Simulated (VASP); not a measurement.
The system is MgO.

```
Mg O
1.0
     2.93802    0.00000    0.00000
    -1.46901    2.54440    0.00000
     0.00000    0.00000    2.67968
Mg O
1 1
Direct
  0.00000 0.00000 0.00000
  0.33333 0.66667 0.50000
```

Base run:

```yaml
Program: VASP 6.6.1
Functional: LDA
Potentials_or_basis: VASP PAW LDA potentials, release 64 (Mg, O)
Cutoff: 520 eV
k_mesh: 9 × 9 × 6
Occupations: gaussian, width 0.1 eV
Spin: no spin polarisation
```

Its results: band gap on the k mesh 2.94 eV, indirect (least direct gap 3.35 eV); pressure -11.0 GPa.

Question: The run is repeated on the same cell with these changes: potentials or basis from VASP PAW LDA potentials, release 64 (Mg, O) to VASP PAW LDA potentials, release 64 (Mg_sv, O); cutoff from 520 eV to 600 eV; further incar settings from ALGO = Normal; EDIFF = 1e-06; NBANDS = 11 to ALGO = Normal; EDIFF = 1e-06; NBANDS = 15; valence electrons from 8 to 16. What comes out?

Answer: Band gap on the k mesh 2.97 eV, indirect (least direct gap 3.37 eV); pressure -9.3 GPa.

Caveats: the cutoff is under 1.25 times the usual one of these potentials, so pressure, stress and relaxed cells hold a basis-set (Pulay) error (some runs).

A k mesh can miss the band edges.

Refining the calculation:

A setting needs another look in one of the VASP runs behind these results (MgO, LDA, 9×9×6 mesh, Mg_sv). ENCUT = 600 eV leaves little margin over the default cutoff (ENMAX) of the Mg_sv potential. An incomplete basis shows most in the stress, where it acts as a false pressure (Pulay stress), and so also in a relaxed cell. The usual choice for stresses is about 1.3 times the largest ENMAX.

The run was repeated with this line in the INCAR, all else as before:

```
ENCUT = 650
```

|  | first run | second run |
| --- | --- | --- |
| pressure (GPa) | -9.28 | -9.61 |
| gap on the k mesh (eV) | 2.97 | 2.97 |

With the change the pressure falls by 0.33 GPa. As far as this setting goes, the second run's values are the better ones. The other settings and the input cell are as before, and weren't tested.

Both runs used VASP 6.6.1, the later one in a build with local bug fixes that don't change this comparison. The second took 7.7 s on one core of an Intel Xeon Platinum 8259CL, on a shared host.

Command line of the runs:

```sh
mpirun -np 1 vasp_std > vasp.out
```
